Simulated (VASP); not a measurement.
# TiTe2 in VASP: settings compared, part 2 of 2

VASP 6.6.1. Earlier steps stand in the parts before.

**4. Relaxation of cell and atoms, PBE**

This run uses another cell than the first one.

Contents of INCAR:

```
SYSTEM = TiTe2
PREC = Accurate ; ENCUT = 600
EDIFF = 1E-6 ; ISMEAR = -1
SIGMA = 0.02 ; LREAL = .False.
LASPH = .True. ; NELM = 100
ALGO = Normal ; ISIF = 3
LWAVE = .False. ; LCHARG = .False.
LDIPOL = .True. ; IDIPOL = 3
DIPOL = 0.5 0.5 0.500 ; GGA = PE
IBRION = 2 ; NSW = 80
EDIFFG = -0.005
```

Contents of KPOINTS:

```
regular mesh
0
Gamma
  6 6 1
  0 0 0
```

Contents of POSCAR:

```
TiTe2
1.0
    3.9810334400      0.0000000000      0.0000000000
   -1.9905167200      3.4476760924      0.0000000000
    0.0000000000      0.0000000000     18.0000000000
Ti Te
1 2
Direct
    0.3333333333      0.6666666667      0.5000000000
    0.6666666667      0.3333333333      0.6079720356
    0.6666666667      0.3333333333      0.3920279644
```

Potentials or basis: VASP PAW PBE potentials, release 64 (Ti_sv, Te).

The run is started by

```sh
cat potpaw_PBE.64/Ti_sv/POTCAR potpaw_PBE.64/Te/POTCAR > POTCAR
mpirun -np 1 vasp_std > vasp.out
```

OUTCAR:

```text
SYSTEM = TiTe2
   PREC = Accurate
   ENCUT = 600
   EDIFF = 1E-6
   ISMEAR = -1
   LREAL = .False.
   LASPH = .True.
   NELM = 100
   ISIF = 3
   GGA = PE
   IBRION = 2
   NSW = 80
   EDIFFG = -0.005

 ion  position               nearest neighbor table
   1  0.333  0.667  0.500-   2 3.01   3 3.01   2 3.01   3 3.01   2 3.01   3 3.01
   2  0.667  0.333  0.608-   1 3.01   1 3.01   1 3.01
   3  0.667  0.333  0.392-   1 3.01   1 3.01   1 3.01

  LATTYP: Found a hexagonal cell.
 ALAT       =     3.9810334400
 C/A-ratio  =     4.5214390362

  Lattice vectors:

 A1 = (   3.9810334400,   0.0000000000,   0.0000000000)
 A2 = (  -1.9905167200,   3.4476760924,   0.0000000000)
 A3 = (   0.0000000000,   0.0000000000,  18.0000000000)

Analysis of symmetry for initial positions (statically):
=====================================================================
 Subroutine PRICEL returns:
 Original cell was already a primitive cell.

 Routine SETGRP: Setting up the symmetry group for a
 hexagonal supercell.

 Subroutine GETGRP returns: Found 12 space group operations
 (whereof 12 operations were pure point group operations)
 out of a pool of 24 trial point group operations.

The static configuration has the point symmetry D_3h.

Analysis of symmetry for dynamics (positions and initial velocities):
=====================================================================
 Subroutine PRICEL returns:
 Original cell was already a primitive cell.

 Routine SETGRP: Setting up the symmetry group for a
 hexagonal supercell.

 Subroutine GETGRP returns: Found 12 space group operations
 (whereof 12 operations were pure point group operations)
 out of a pool of 24 trial point group operations.

The dynamic configuration has the point symmetry D_3h.

 Subroutine INISYM returns: Found 12 space group operations
 (whereof 12 operations are pure point group operations),
 and found     1 'primitive' translations

----------------------------------------------------------------------------------------

                                     Primitive cell

  volume of cell :     247.0556

  direct lattice vectors                    reciprocal lattice vectors
     3.981033440  0.000000000  0.000000000     0.251191058  0.145025225  0.000000000
    -1.990516720  3.447676092  0.000000000     0.000000000  0.290050449  0.000000000
     0.000000000  0.000000000 18.000000000     0.000000000  0.000000000  0.055555556

  length of vectors
     3.981033440  3.981033440 18.000000000     0.290050449  0.290050449  0.055555556

  position of ions in fractional coordinates (direct lattice)
     0.333333333  0.666666667  0.500000000
     0.666666667  0.333333333  0.607972036
     0.666666667  0.333333333  0.392027964

  ion indices of the primitive-cell ions
   primitive index   ion index
                 1           1
                 2           2
                 3           3

----------------------------------------------------------------------------------------

 KPOINTS: regular mesh

Automatic generation of k-mesh.
 Grid dimensions read from file:
 generate k-points for:    6    6    1

[... 37 lines left out ...]
   ISTART =      0    job   : 0-new  1-cont  2-samecut
   ICHARG =      2    charge: 1-file 2-atom 10-const
   ISPIN  =      1    spin polarized calculation?
   LNONCOLLINEAR =      F non collinear calculations
   LSORBIT =      F    spin-orbit coupling
   LASPH  =      T    aspherical Exc in radial PAW
   ENCUT  =  600.0 eV  44.10 Ry    6.64 a.u.   7.95  7.95 35.95*2*pi/ulx,y,z
   NELM   =    100;   NELMIN=  2; NELMDL= -5     # of ELM steps
   EDIFF  = 0.1E-05   stopping-criterion for ELM
   LREAL  =      F    real-space projection
   EDIFFG = -.5E-02   stopping-criterion for IOM
   NSW    =     80    number of steps for IOM
   IBRION =      2    ionic relax: 0-MD 1-quasi-New 2-CG
   NFREE  =      1    steps in history (QN), initial steepest desc. (CG)
   ISIF   =      3    stress and relaxation
   ISYM   =      2    0-nonsym 1-usesym 2-fastsym
   POTIM  = 0.5000    time-step for ionic-motion
   TEBEG  =    0.0;   TEEND  =   0.0 temperature during run
   PSTRESS=    0.0 pullay stress
   NELECT =      24.0000    total number of electrons
   NUPDOWN=      -1.0000    fix difference up-down
   EMIN   =  10.00;   EMAX   =-10.00  energy-range for DOS
   EFERMI =   0.00;   METHOD = LEGACY
   ISMEAR =    -1;   SIGMA  =   0.02  broadening in eV -4-tet -1-fermi 0-gaus
   EFERMI_NEDOS =   21; number of points for ismear=-14 and -15
   IALGO  =     38    algorithm
   IMIX   =      4    mixing-type and parameters
     AMIX     =   0.40;   BMIX     =  1.00
     AMIX_MAG =   1.60;   BMIX_MAG =  1.00
  volume/ion in A,a.u.               =      82.35       555.74
  Fermi-wavevector in a.u.,A,eV,Ry     =   0.752570  1.422151  7.705820  0.566362
  Thomas-Fermi vector in A             =   1.849811
   LORBIT       =      0    0 simple, 1 ext, 2 COOP (PROOUT), +10 PAW based schemes
   GGA     = PE    functional components
   LHFCALC =     F    Hartree Fock is set to
   AEXX    =    0.0000 exact exchange contribution
   IVDW    =     0    specifies the selected vdW correction
   LEPSILON=     F    determine dielectric tensor
   LRPA    =     F    only Hartree local field effects (RPA)
 conjugate gradient relaxation of ions
 non-spin polarized calculation
  energy-cutoff  :      600.00
  volume of cell :      247.06
 maximum number of plane-waves:      8298
 NGX is ok and might be reduce to    32
   NGX = 15   NGY = 15   NGZ = 71

--------------------------------------- Ionic step        1  -------------------------------------------

 number of electron      23.9999998 magnetization

 Free energy of the ion-electron system (eV)
  ---------------------------------------------------
  ext. energy  EPLUGINS =         0.00000000
  ---------------------------------------------------
  free energy    TOTEN  =       -15.29695994 eV

  energy without entropy =      -15.29693834  energy(sigma->0) =      -15.29694914

------------------------ aborting loop because EDIFF is reached ----------------------------------------

  FORCE on cell =-STRESS in cart. coord.  units (eV):
  Direction    XX          YY          ZZ          XY          YZ          ZX
  --------------------------------------------------------------------------------------
  -------------------------------------------------------------------------------------
  Total       -4.4089605     -4.4089605     -6.3634691      0.0000000      0.0000000      0.0000000
  in kB      -28.5924916    -28.5924916    -41.2676496      0.0000000      0.0000000      0.0000000
  external PRESSURE =     -32.8175442 kB  Pullay stress =       0.0000000 kB
[... 96 lines left out ...]
  energy  without entropy=      -15.8635899551  energy(sigma->0) =      -15.86360408

 dipolmoment           0.000000      0.000000      0.000000 electrons x Angstroem

[... ionic steps 4 to 10 ...]

--------------------------------------- Ionic step       11  -------------------------------------------

 number of electron      23.9999999 magnetization

------------------------ aborting loop because EDIFF is reached ----------------------------------------
[... 73 lines left out ...]
 number of electron      23.9999999 magnetization

 dipolmoment          -0.000000     -0.000000      0.000000 electrons x Angstroem

 Free energy of the ion-electron system (eV)
  ---------------------------------------------------
  ext. energy  EPLUGINS =         0.00000000
  ---------------------------------------------------
  free energy    TOTEN  =       -15.86896496 eV

  energy without entropy =      -15.86880178  energy(sigma->0) =      -15.86888337

 E-fermi :  -0.6658     XC(G=0):  -4.5407

 val. band max:       -0.7694311209   @ k =   0.0000   0.0000   0.0000
 cond. band min:      -0.5522388727   @ k =   0.5000   0.0000   0.0000
 fundamental gap:      0.2171922482
 Fermi energy:        -0.6658194877

 k-point     1 :       0.0000    0.0000    0.0000
  band No.  band energies     occupation
      1     -57.8718      2.00000
      2     -34.1586      2.00000
      3     -34.1586      2.00000
      4     -34.0186      2.00000
      5     -12.3689      2.00000
      6     -11.4861      2.00000
[... 112 lines left out ...]
      5     -10.7844      2.00000
      6     -10.2511      2.00000
[... 8 lines left out ...]
     15       1.5160      0.00000
     16       1.5743      0.00000

------------------------ aborting loop because EDIFF is reached ----------------------------------------

 vacuum level on the upper side and lower side of the slab       (xc-potential included)        -0.011        -0.011

  FORCE on cell =-STRESS in cart. coord.  units (eV):
  Direction    XX          YY          ZZ          XY          YZ          ZX
  --------------------------------------------------------------------------------------
  -------------------------------------------------------------------------------------
  Total        0.0044715      0.0044715      0.0047455      0.0000000     -0.0000000      0.0000000
  in kB        0.0346847      0.0346847      0.0368100      0.0000000     -0.0000000      0.0000000
  external PRESSURE =       0.0353931 kB  Pullay stress =       0.0000000 kB
[... 18 lines left out ...]
  FREE ENERGIE OF THE ION-ELECTRON SYSTEM (eV)
  ---------------------------------------------------
  free  energy   TOTEN  =       -15.8689649647 eV

  energy  without entropy=      -15.8688017817  energy(sigma->0) =      -15.86888337

 reached required accuracy - stopping structural energy minimisation

 vacuum level on the upper side and lower side of the slab         4.515         4.515
```

CONTCAR:

```text
TiTe2
   1.00000000000000
     3.7593421198672852    0.0000000000000000    0.0000000000000000
    -1.8796710599336426    3.2556857773591936    0.0000000000000000
    -0.0000000000000000   -0.0000000000000000   16.8759705310413963
  Ti              Te
     1     2
Direct
     0.3333333332999970    0.6666666667000030    0.5000000000000000
     0.6666666667000030    0.3333333332999970    0.6055600128754033
     0.6666666667000030    0.3333333332999970    0.3944399871245965

  0.00000000E+00  0.00000000E+00  0.00000000E+00
  0.00000000E+00  0.00000000E+00  0.00000000E+00
  0.00000000E+00  0.00000000E+00  0.00000000E+00
```

Wall time 7.8 min (1 thread of Intel Xeon Platinum 8375C at 2.90GHz (Ice Lake), shared host); peak memory 0.42 GiB.

Results:

```yaml
Free_energy: -15.8690 eV
Relaxed_cell: a = 3.759 Å, b = 3.759 Å, c = 16.876 Å, α = 90.00°, β = 90.00°, γ = 120.00°
Space_group_after_relaxing_to_0.1_Å: P-6m2 (No. 187)
Energy_gained_by_relaxing: 190.7 meV/atom
Ionic_steps: 13
Band_gap_on_the_k_mesh: 0.22 eV (least direct gap 0.56 eV)
```

The path:
```tsv
step	energy change (eV)	largest force (eV/Å)	pressure (GPa)	volume (Å³)
1	0.0000	1.6319	-3.28	247.06
2	-0.3790	1.5018	2.86	191.44
3	-0.5667	0.0741	-0.17	209.06
4	-0.5668	0.1222	-0.07	208.34
5	-0.5716	0.0477	0.01	206.80
6	-0.5719	0.0212	0.04	206.25
7	-0.5719	0.0200	-0.04	206.83
8	-0.5720	0.0005	-0.01	206.53
9	-0.5720	0.0033	-0.01	206.50
10	-0.5720	0.0132	0.02	206.36
11	-0.5720	0.0046	0.02	206.48
12	-0.5720	0.0032	0.01	206.50
13	-0.5720	0.0018	0.00	206.55
```

Final structure:
```
CELL_PARAMETERS angstrom
3.75934 0.00000 0.00000
-1.87967 3.25569 0.00000
0.00000 0.00000 16.87597
ATOMIC_POSITIONS crystal
Ti 0.33333 0.66667 0.50000
Te 0.66667 0.33333 0.60556
Te 0.66667 0.33333 0.39444
```

Levels at points of the mesh, in eV from the valence-band top:
```csv
k point,band 8,band 9,band 10,band 11,band 12,band 13,band 14,band 15,band 16
"(0.00, 0.00, 0.00)",-0.88,-0.74,-0.74,0.00,0.00,0.92,2.80,2.80,2.94
"(0.50, 0.00, 0.00)",-3.44,-2.50,-1.21,-0.60,-0.34,0.22,1.64,1.93,3.10
```

Caveat: the volume moved by over 15 % at a fixed basis, so the end points are rough; spin-orbit coupling is left out, which moves the levels of the heavy elements.

**5. The runs side by side**

| task | level | cell | cutoff (eV) | smearing | grid for exact exchange (PRECFOCK) | share of exact exchange | gap on the mesh (eV) | largest force (eV/Å) |
| --- | --- | --- | --- | --- | --- | --- | --- | --- |
| single point | r2SCAN0 | a = 3.767, b = 3.767, c = 31.574 Å, angles 90.0, 90.0, 120.0°, 3 atoms, atomic positions A | 520 | gaussian 0.01 eV | Normal | 0.25 | 1.99 | 0.36 |
| single point | PBE | a = 3.761, b = 3.761, c = 31.574 Å, angles 90.0, 90.0, 120.0°, 3 atoms, atomic positions B | 520 | fermi-dirac 0.02 eV | - | - | 0.22 | 0.01 |
| relaxation of cell and atoms | PBE | relaxed from a = 3.981, b = 3.981, c = 18.000 Å, angles 90.0, 90.0, 120.0°, 3 atoms, atomic positions C | 600 | fermi-dirac 0.02 eV | - | - | 0.22 | - |

Alike in all rows: potentials or basis VASP PAW PBE potentials, release 64 (Ti_sv, Te); no spin polarisation; k mesh 6 × 6 × 1.

Caveats: spin-orbit coupling is left out, which moves the levels of the heavy elements; the PAW data sets were made with another functional, which shifts forces and pressure a little (at least some runs); the volume moved by over 15 % at a fixed basis, so the end points are rough (at least some runs).

Total energies depend on the potentials used, so only differences within one code and one set of settings carry meaning.

A closer look at the VASP input:

A setting needs another look in one of the VASP runs behind these results (TiTe2, PBE, 6×6×1 mesh). ISIF = 3 relaxes the whole cell, including the vector across the vacuum. That length has no physical value to relax to, so the relaxed volume means nothing, and if the vacuum shrinks the periodic images begin to interact. Only the in-plane vectors should relax.

The run was repeated with this line in the INCAR, all else as before:

```
LATTICE_CONSTRAINTS = .TRUE. .TRUE. .FALSE.
```

|  | first run | second run |
| --- | --- | --- |
| length of the vector across the vacuum (Å) | 16.876 | 18.000 |
| relaxed length of the first cell vector (Å) | 3.759 | 3.760 |
| relaxed length of the second cell vector (Å) | 3.759 | 3.760 |
| gap on the k mesh (eV) | 0.22 | 0.22 |

The first run's third vector and volume are artefacts of the relaxation. The in-plane vectors agree to 0.002 Å, so those stand.

Both runs used VASP 6.6.1, the later one in a build with local bug fixes that don't change this comparison. The second took 284 s on one core of an Intel Xeon 6975P-C, on a shared host.
